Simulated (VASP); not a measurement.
# Mesh, vacuum, cutoff and functional for Sr(111), part 5 of 5

How far does the level below the vacuum of Sr(111) depend on the numerical settings, and how far on the functional?

VASP 6.6.1, plane waves and PAW; the level of theory is named at each step.

So far, highest filled level below the vacuum (eV): step 2 (the base run, PBEsol) 2.62; step 12 (a lower cutoff, ENCUT 280, PBEsol) 2.62; step 13 (another smearing width, SIGMA 0.02, PBEsol) 2.59; step 14 (another smearing width, SIGMA 0.4, PBEsol) 2.71; step 16 (another level, functional LDA, disp none) 2.68.

### Step 17. Another level, functional PBE, disp none

This step: PBE; plane waves and PAW (Sr_sv) (VASP 6.6.1).

Contents of INCAR:

```
SYSTEM = Sr
PREC = Normal
ENCUT = 350
EDIFF = 1E-06
NELM = 120
ISMEAR = 1
SIGMA = 0.1
LREAL = .FALSE.
ALGO = Normal
GGA = PE
NBANDS = 43
LORBIT = 11
LWAVE = .FALSE.
LCHARG = .FALSE.
KPAR = 4
IDIPOL = 3
LDIPOL = .TRUE.
DIPOL = 0.5 0.5 0.5
LVHAR = .TRUE.
LVACPOTAV = .TRUE.
```

Contents of POSCAR:

```
Sr
1.0
    4.2992092296      0.0000000000      0.0000000000
    2.1496046148      3.7232244090      0.0000000000
    0.0000000000      0.0000000000     39.0617378200
Sr
7
Direct
    0.0000000000      0.0000000000      0.2304044956
    0.3333333333      0.3333333333      0.3202696637
    0.6666666667      0.6666666667      0.4101348319
    0.0000000000      0.0000000000      0.5000000000
    0.3333333333      0.3333333333      0.5898651681
    0.6666666667      0.6666666667      0.6797303363
    0.0000000000      0.0000000000      0.7695955044
```

Contents of KPOINTS:

```
Automatic mesh
0
Gamma
9 9 1
0 0 0
```

PAW data sets: Sr_sv (PBE family, release 64).

On the command line:

```
mpirun -np 4 vasp_std
```

Log:

```text
[banner, memory and clock lines left out]
running    4 mpi-ranks, on    1 nodes
[...]
LDA part: xc-table for (Slater+PW92), standard interpolation
 POSCAR, INCAR and KPOINTS ok, starting setup
[...]
entering main loop
       N       E                     dE             d eps       ncg     rms          rms(c)
DAV:   1     0.357645428447E+03    0.35765E+03   -0.27858E+04  1416   0.957E+02
DAV:   2     0.314464552015E+02   -0.32620E+03   -0.32078E+03  1170   0.260E+02
DAV:   3    -0.611027204923E+01   -0.37557E+02   -0.37222E+02  1479   0.521E+01
DAV:   4    -0.110651747646E+02   -0.49549E+01   -0.49266E+01  1752   0.199E+01
[...]
DAV:  32    -0.107443148053E+02   -0.21077E-05   -0.54573E-07   694   0.209E-03    0.570E-03
DAV:  33    -0.107443175445E+02   -0.27391E-05   -0.43692E-07   713   0.296E-03    0.366E-03
DAV:  34    -0.107443183348E+02   -0.79038E-06   -0.13480E-07   662   0.119E-03
 [... a notice as in an earlier step ...]

   1 F= -.10744318E+02 E0= -.10742656E+02  d E =-.498608E-02
```

Run time: 52 s. Hardware: 4 MPI ranks of Intel Xeon Platinum 8559C (Emerald Rapids), shared host; peak memory 1.4 GiB.

From OUTCAR (step 17):

```text
  Total       -0.5004417     -0.5004417     -1.3866809      0.0000000      0.0000000      0.0000000
  in kB       -1.2823445     -1.2823445     -3.5532664      0.0000000      0.0000000      0.0000000
  external PRESSURE =      -2.0393185 kB  Pullay stress =       0.0000000 kB

 POSITION                                       TOTAL-FORCE (eV/Angst)
 -----------------------------------------------------------------------------------
      0.00000      0.00000      9.00000         0.000000      0.000000      0.100539
      2.14960      1.24107     12.51029         0.000000     -0.000000     -0.048950
      4.29921      2.48215     16.02058        -0.000000     -0.000000     -0.012388
      0.00000      0.00000     19.53087        -0.000000     -0.000000      0.000000
      2.14960      1.24107     23.04116        -0.000000      0.000000      0.012388
      4.29921      2.48215     26.55145        -0.000000      0.000000      0.048950
      0.00000      0.00000     30.06174        -0.000000     -0.000000     -0.100539
 -----------------------------------------------------------------------------------
    total drift:                                0.000000      0.000000      0.000000

  FREE ENERGIE OF THE ION-ELECTRON SYSTEM (eV)
  ---------------------------------------------------
  free  energy   TOTEN  =       -10.7443183348 eV

  energy  without entropy=      -10.7393322561  energy(sigma->0) =      -10.74265631

[... 2 parts as in an earlier step ...]

[... 1 further part left out ...]
[key lines of the parts left out:]
E-fermi :   0.0768
```

Against the base run its depth below the vacuum changes by -0.03 eV.

### Step 18. Another level, functional RPBE, disp none

This step: RPBE; plane waves and PAW (Sr_sv) (VASP 6.6.1).

Edit INCAR of step 17 so:

```diff
@@ -9,3 +9,3 @@
 ALGO = Normal
-GGA = PE
+GGA = RP
 NBANDS = 43
```

POSCAR is that of step 17.

KPOINTS is that of step 17.

On the command line:

```
mpirun -np 4 vasp_std
```

Log:

```text
[... set-up lines as in an earlier step ...]
 entering main loop
       N       E                     dE             d eps       ncg     rms          rms(c)
DAV:   1     0.352413777074E+03    0.35241E+03   -0.27943E+04  1432   0.957E+02
DAV:   2     0.317068814142E+02   -0.32071E+03   -0.31553E+03  1167   0.259E+02
DAV:   3    -0.499962197659E+01   -0.36707E+02   -0.36378E+02  1455   0.513E+01
DAV:   4    -0.984127798240E+01   -0.48417E+01   -0.48169E+01  1768   0.197E+01
[...]
DAV:  45    -0.957477327880E+01   -0.19287E-05   -0.12238E-07   691   0.110E-03    0.114E-03
DAV:  46    -0.957477461236E+01   -0.13336E-05   -0.90440E-08   645   0.994E-04    0.978E-04
DAV:  47    -0.957477528634E+01   -0.67397E-06   -0.46115E-08   661   0.639E-04
 [... a notice as in an earlier step ...]

   1 F= -.95747753E+01 E0= -.95725261E+01  d E =-.674745E-02
```

It took 72 s on 4 MPI ranks; peak memory 1.4 GiB; 4.7 min of CPU time.

OUTCAR, selected parts (step 18):

```text
  Total        1.2270962      1.2270962      0.1453154      0.0000000     -0.0000000     -0.0000000
  in kB        3.1443424      3.1443424      0.3723597      0.0000000     -0.0000000     -0.0000000
  external PRESSURE =       2.2203482 kB  Pullay stress =       0.0000000 kB

 POSITION                                       TOTAL-FORCE (eV/Angst)
 -----------------------------------------------------------------------------------
      0.00000      0.00000      9.00000         0.000000     -0.000000      0.028536
      2.14960      1.24107     12.51029         0.000000      0.000000     -0.049105
      4.29921      2.48215     16.02058         0.000000     -0.000000     -0.013639
      0.00000      0.00000     19.53087         0.000000      0.000000     -0.000000
      2.14960      1.24107     23.04116         0.000000     -0.000000      0.013639
      4.29921      2.48215     26.55145        -0.000000     -0.000000      0.049105
      0.00000      0.00000     30.06174        -0.000000      0.000000     -0.028536
 -----------------------------------------------------------------------------------
    total drift:                                0.000000      0.000000      0.000000

  FREE ENERGIE OF THE ION-ELECTRON SYSTEM (eV)
  ---------------------------------------------------
  free  energy   TOTEN  =        -9.5747752863 eV

  energy  without entropy=       -9.5680278363  energy(sigma->0) =       -9.57252614

[... 2 parts as in an earlier step ...]

[... 1 further part left out ...]
[key lines of the parts left out:]
E-fermi :   0.1576
```

Against the base run its depth below the vacuum changes by -0.08 eV.

### Step 19. Another level, functional optB88-vdW, disp nonlocal

This step: optB88-vdW; plane waves and PAW (Sr_sv) (VASP 6.6.1).

Edit INCAR of step 18 so:

```diff
@@ -9,3 +9,8 @@
 ALGO = Normal
-GGA = RP
+GGA = BO
+AGGAC = 0
+LUSE_VDW = .TRUE.
+PARAM1 = 0.1833333333
+PARAM2 = 0.22
+LASPH = .TRUE.
 NBANDS = 43
```

POSCAR is that of step 18.

KPOINTS is that of step 18.

On the command line:

```
mpirun -np 4 vasp_std
```

Log:

```text
[banner, memory and clock lines left out]
running    4 mpi-ranks, on    1 nodes
[...]
|                                                                             |
|               ----> ADVICE to this user running VASP <----                  |
|                                                                             |
|     You have switched on vdW-DFT.                                           |
|     This routine was written and supplied by Jiri Klimes. We recommend      |
|     that you carefully read and cite the following publications:            |
|       J. Klimes, D.R. Bowler, A. Michelides                                 |
|          J. Phys.: Cond Matt. 22 022201 (2010)                              |
|       J. Klimes, D.R. Bowler, A. Michelides                                 |
|          Phys. Rev. B. 83, 195131 (2011)                                    |
|     and references therein.                                                 |
|                                                                             |

 [... a notice as in an earlier step ...]

 LDA part: xc-table for (Slater+PW92), standard interpolation
 POSCAR, INCAR and KPOINTS ok, starting setup
[...]
entering main loop
       N       E                     dE             d eps       ncg     rms          rms(c)
DAV:   1     0.363193574477E+03    0.36319E+03   -0.27996E+04  1440   0.957E+02
DAV:   2     0.480598005884E+02   -0.31513E+03   -0.30990E+03  1167   0.257E+02
DAV:   3     0.105921705051E+02   -0.37468E+02   -0.37134E+02  1503   0.508E+01
DAV:   4     0.565631431473E+01   -0.49359E+01   -0.49113E+01  1744   0.198E+01
[...]
DAV:  38     0.592875432634E+01   -0.39969E-05   -0.27618E-05  1511   0.362E-02    0.575E-02
DAV:  39     0.592875158245E+01   -0.27439E-05   -0.17936E-05  1423   0.200E-02    0.377E-02
DAV:  40     0.592875249832E+01    0.91587E-06   -0.42561E-06   846   0.932E-03
 [... a notice as in an earlier step ...]

   1 F= 0.59287525E+01 E0= 0.59287998E+01  d E =-.142006E-03
```

It took 4 min on 4 MPI ranks; peak memory 2.8 GiB; 16 min of CPU time.

OUTCAR, selected parts (step 19):

```text
  Total       -1.8870634     -1.8870634     -2.5268203      0.0000000     -0.0000000      0.0000000
  in kB       -4.8354592     -4.8354592     -6.4747885      0.0000000     -0.0000000      0.0000000
  external PRESSURE =      -5.3819023 kB  Pullay stress =       0.0000000 kB

 POSITION                                       TOTAL-FORCE (eV/Angst)
 -----------------------------------------------------------------------------------
      0.00000      0.00000      9.00000        -0.000000     -0.000000      0.145052
      2.14960      1.24107     12.51029        -0.000000     -0.000000     -0.036761
      4.29921      2.48215     16.02058        -0.000000      0.000000     -0.009704
      0.00000      0.00000     19.53087         0.000000      0.000000      0.000000
      2.14960      1.24107     23.04116         0.000000     -0.000000      0.009704
      4.29921      2.48215     26.55145        -0.000000     -0.000000      0.036761
      0.00000      0.00000     30.06174         0.000000      0.000000     -0.145052
 -----------------------------------------------------------------------------------
    total drift:                                0.000000      0.000000      0.000000

  FREE ENERGIE OF THE ION-ELECTRON SYSTEM (eV)
  ---------------------------------------------------
  free  energy   TOTEN  =         5.9287524983 eV

  energy  without entropy=        5.9288945043  energy(sigma->0) =        5.92879983

[... 2 parts as in an earlier step ...]

[... 1 further part left out ...]
[key lines of the parts left out:]
E-fermi :  -0.0063
```

Against the base run its depth below the vacuum changes by +0.09 eV.

### Step 20. Another level, functional r2SCAN, disp none

This step: r2SCAN; plane waves and PAW (Sr_sv) (VASP 6.6.1).

Edit INCAR of step 19 so:

```diff
@@ -9,7 +9,3 @@
 ALGO = Normal
-GGA = BO
-AGGAC = 0
-LUSE_VDW = .TRUE.
-PARAM1 = 0.1833333333
-PARAM2 = 0.22
+METAGGA = R2SCAN
 LASPH = .TRUE.
```

POSCAR is that of step 19.

KPOINTS is that of step 19.

On the command line:

```
mpirun -np 4 vasp_std
```

Log:

```text
[banner, memory and clock lines left out]
running    4 mpi-ranks, on    1 nodes
[...]
[... a notice as in an earlier step ...]

 LDA part: xc-table for (None), standard interpolation
 POSCAR, INCAR and KPOINTS ok, starting setup
[...]
entering main loop
       N       E                     dE             d eps       ncg     rms          rms(c)
DAV:   1     0.244945066756E+03    0.24495E+03   -0.28595E+04  1424   0.979E+02
DAV:   2    -0.819543831698E+02   -0.32690E+03   -0.32163E+03  1167   0.265E+02
DAV:   3    -0.123828313853E+03   -0.41874E+02   -0.41516E+02  1572   0.524E+01
DAV:   4    -0.131029089046E+03   -0.72008E+01   -0.71567E+01  1800   0.222E+01
[...]
DAV:  24    -0.104888458294E+03   -0.33929E-05   -0.14850E-06   748   0.663E-03    0.159E-03
DAV:  25    -0.104888463067E+03   -0.47732E-05   -0.84911E-07   722   0.413E-03    0.798E-04
DAV:  26    -0.104888463419E+03   -0.35178E-06   -0.70357E-07   716   0.440E-03
 [... a notice as in an earlier step ...]

   1 F= -.10488846E+03 E0= -.10488786E+03  d E =-.181326E-02
```

The job ended after 1.9 min (4 MPI ranks; peak memory 1.4 GiB; 7.5 min of CPU time).

Parts of OUTCAR (step 20):

```text
  Total        0.5654230      0.5654230     -0.2985721     -0.0000000      0.0000000      0.0000000
  in kB        1.4488542      1.4488542     -0.7650688     -0.0000000      0.0000000      0.0000000
  external PRESSURE =       0.7108799 kB  Pullay stress =       0.0000000 kB

 POSITION                                       TOTAL-FORCE (eV/Angst)
 -----------------------------------------------------------------------------------
      0.00000      0.00000      9.00000         0.000000      0.000000      0.050554
      2.14960      1.24107     12.51029        -0.000000      0.000000     -0.051973
      4.29921      2.48215     16.02058         0.000000      0.000000     -0.017323
      0.00000      0.00000     19.53087         0.000000      0.000000      0.000000
      2.14960      1.24107     23.04116        -0.000000      0.000000      0.017323
      4.29921      2.48215     26.55145         0.000000     -0.000000      0.051973
      0.00000      0.00000     30.06174        -0.000000     -0.000000     -0.050554
 -----------------------------------------------------------------------------------
    total drift:                                0.000000      0.000000      0.000000

  FREE ENERGIE OF THE ION-ELECTRON SYSTEM (eV)
  ---------------------------------------------------
  free  energy   TOTEN  =      -104.8884634186 eV

  energy  without entropy=     -104.8866501601  energy(sigma->0) =     -104.88785900

[... 2 parts as in an earlier step ...]

[... 1 further part left out ...]
[key lines of the parts left out:]
E-fermi :   0.0496
```

Against the base run its depth below the vacuum changes by +0.09 eV.

### Step 21. Comparing the runs

Times are for 4 MPI ranks of Intel Xeon Platinum 8559C (Emerald Rapids), shared host. The series side by side:

| no. | functional | highest filled level below the vacuum (eV) | time | memory (GiB) |
| --- | --- | --- | --- | --- |
| 1 | LDA | 2.680 | 52 s | 1.1 |
| 2 | PBE | 2.592 | 52 s | 1.4 |
| 3 | RPBE | 2.541 | 72 s | 1.4 |
| 4 | optB88-vdW | 2.714 | 4 min | 2.8 |
| 5 | r2SCAN | 2.711 | 1.9 min | 1.4 |

### Step 22. All runs together

This step: slab, study of settings, base PBEsol; plane waves and PAW (VASP 6.6.1).

This step runs nothing: it gathers the runs above.

This step gave:

| Property | Result |
| --- | --- |
| highest filled level below the vacuum | 2.623 eV |

Energies of other functionals are not comparable and are left out. All runs:

| change from the base run | level below the vacuum (eV) | shift (eV) | energy change (meV/atom) | core seconds |
| --- | --- | --- | --- | --- |
| base | 2.623 | 0 | 0 | 232 |
| mesh 3 x 3 | 2.753 | 0.13 | 66.2 | 64.8 |
| mesh 6 x 6 | 2.637 | 0.013 | 6.7 | 168 |
| mesh 12 x 12 | 2.635 | 0.011 | -0.8 | 340 |
| vacuum 5 A | - | - | -50.3 | 112 |
| vacuum 8 A | - | - | -1.8 | 132 |
| vacuum 24 A | 2.626 | 0.002 | 0 | 280 |
| cutoff 210 eV | 2.608 | -0.016 | -10.4 | 104 |
| cutoff 280 eV | 2.621 | -0.002 | -2.5 | 184 |
| smearing 0.02 eV | 2.595 | -0.029 | -0.1 | 256 |
| smearing 0.4 eV | 2.705 | 0.082 | -2.3 | 312 |
| LDA | 2.68 | 0.056 | - | 208 |
| PBE | 2.592 | -0.031 | - | 208 |
| RPBE | 2.541 | -0.082 | - | 288 |
| optB88-vdW | 2.714 | 0.091 | - | 972 |
| r2SCAN | 2.711 | 0.088 | - | 452 |

### Step 23. Summary of results

```json
{
  "highest filled level below the vacuum": "2.62 eV"
}
```

The base run puts the highest filled level 2.62 eV below the vacuum at the upper face. Among the meshes tried the largest shift is 0.13 eV (mesh 3 x 3, at 0.28 times the cost). The vacuum widths shift it by about 0.01 eV or less. Among the lower cutoffs the largest shift is -0.02 eV (cutoff 210 eV, at 0.45 times the cost). Among the smearing widths the largest shift is 0.08 eV (smearing 0.4 eV, at 1.3 times the cost). With vacuum 5 A and vacuum 8 A the program printed no vacuum level, so no level is given there, and the line on vacuum widths holds for the others alone. The functionals span 0.17 eV, from RPBE to optB88-vdW. The program warns that it found no field-free region at its default tolerance, also in runs whose level could not be checked against a flat part of the potential; that adds doubt to those levels. The thickness of the slab was not varied, and the small cell can't reconstruct. Costs come from a shared host, and the base run also writes a finer density of states, so small ratios mean little. All runs hold the atoms as cut and share one family of PAW data sets, so relaxation and each functional's own lattice are left out. LASPH is on in the runs with optB88-vdW and r2SCAN and off in those with LDA, PBE, PBEsol and RPBE, so these rows differ in more than the functional. In 1 of the runs the program warns that the highest band is occupied, so too few bands may distort their numbers, and shifts that rest on them are no clean test of a setting.

### Rerun: too few bands

The run discussed here is from an earlier part, so its input isn't shown above.

The log of the single point of Sr at PBEsol with SIGMA = 0.4 has this warning:

```text
 -----------------------------------------------------------------------------
|                                                                             |
|               ----> ADVICE to this user running VASP <----                  |
|                                                                             |
|     Your highest band is occupied at some k-points! Unless you are          |
|     performing a calculation for an insulator or semiconductor, without     |
|     unoccupied bands, you have included TOO FEW BANDS!! Please increase     |
|     the parameter NBANDS in file INCAR to ensure that the highest band      |
|     is unoccupied at all k-points. It is always recommended to include      |
|     a few unoccupied bands to accelerate the convergence of                 |
|     molecular-dynamics runs (even for insulators or semiconductors),        |
|     since the presence of unoccupied bands improves wavefunction            |
|     prediction and helps to suppress 'band-crossings'.                      |
|                                                                             |
 -----------------------------------------------------------------------------
```

With 43 bands, the top one holds electrons at some k points. With no empty band above it, the run can't tell whether further states should hold some too. If they should, the Fermi level and all that follows from it are off.

The log of the same run has this warning:

```text
 -----------------------------------------------------------------------------
|                                                                             |
|           W    W    AA    RRRRR   N    N  II  N    N   GGGG   !!!           |
|           W    W   A  A   R    R  NN   N  II  NN   N  G    G  !!!           |
|           W    W  A    A  R    R  N N  N  II  N N  N  G       !!!           |
|           W WW W  AAAAAA  RRRRR   N  N N  II  N  N N  G  GGG   !            |
|           WW  WW  A    A  R   R   N   NN  II  N   NN  G    G                |
|           W    W  A    A  R    R  N    N  II  N    N   GGGG   !!!           |
|                                                                             |
|     Did not find any points to average over, which means that no vacuum     |
|     field-free region was found. Please increase the size of  your cell     |
|     in the dimension of the dipole correction to obtain accurate            |
|     workfunction values.                                                    |
|                                                                             |
 -----------------------------------------------------------------------------
```

Levels are measured from the potential in the vacuum, so it has to be flat there. Widening the vacuum shows whether it was wide enough.

The rerun has more bands and has 16 Å more vacuum, with the slab unchanged. Changes to INCAR:

```diff
-NBANDS = 43
+NBANDS = 72
```

The runs side by side:

| run | bands | cell height (Å) | work function, upper face (eV) | wall time |
| --- | --- | --- | --- | --- |
| first run | 43 | 39.1 | 2.705 | 78 s |
| the same again | 43 | 39.1 | 2.705 | 2 min |
| test | 56 | 47.1 | 2.706 | 2.6 min |
| rerun | 72 | 55.1 | 2.706 | 4.5 min |

The last two rows agree within 0.001 eV, so these results are converged in these settings to about that. The warning on the bands is gone from the rerun's log. The rerun's log still has the warning on the vacuum. The first run was on 4 MPI ranks of Intel Xeon Platinum 8559C (Emerald Rapids), shared host. The new runs used another build of VASP 6.6.1, on 4 MPI ranks of AMD EPYC (Zen 3) in a virtual machine, shared host.

The work function at the upper face goes from 2.705 to 2.706 eV (0.0 %). The other numbers above are still those of the first settings.

[Lines on the potential files, build, host, timing and source positions are cut from VASP's logs without a mark.]

[Logs are printed without paths, hosts, clocks, repeated set-up lines and the standing remarks that a program may print on its own settings, such as how far it seeks lower states.]

[Hosts, paths, dates, database ids (printed as entryN), source tags and the programs' standing remarks are cut or masked in the printed files.]

[Runs that stopped without an error message from VASP are left out.]

[In band tables of VASP the shares of atoms and orbitals are scaled to a sum of 1 inside the atoms' spheres.]
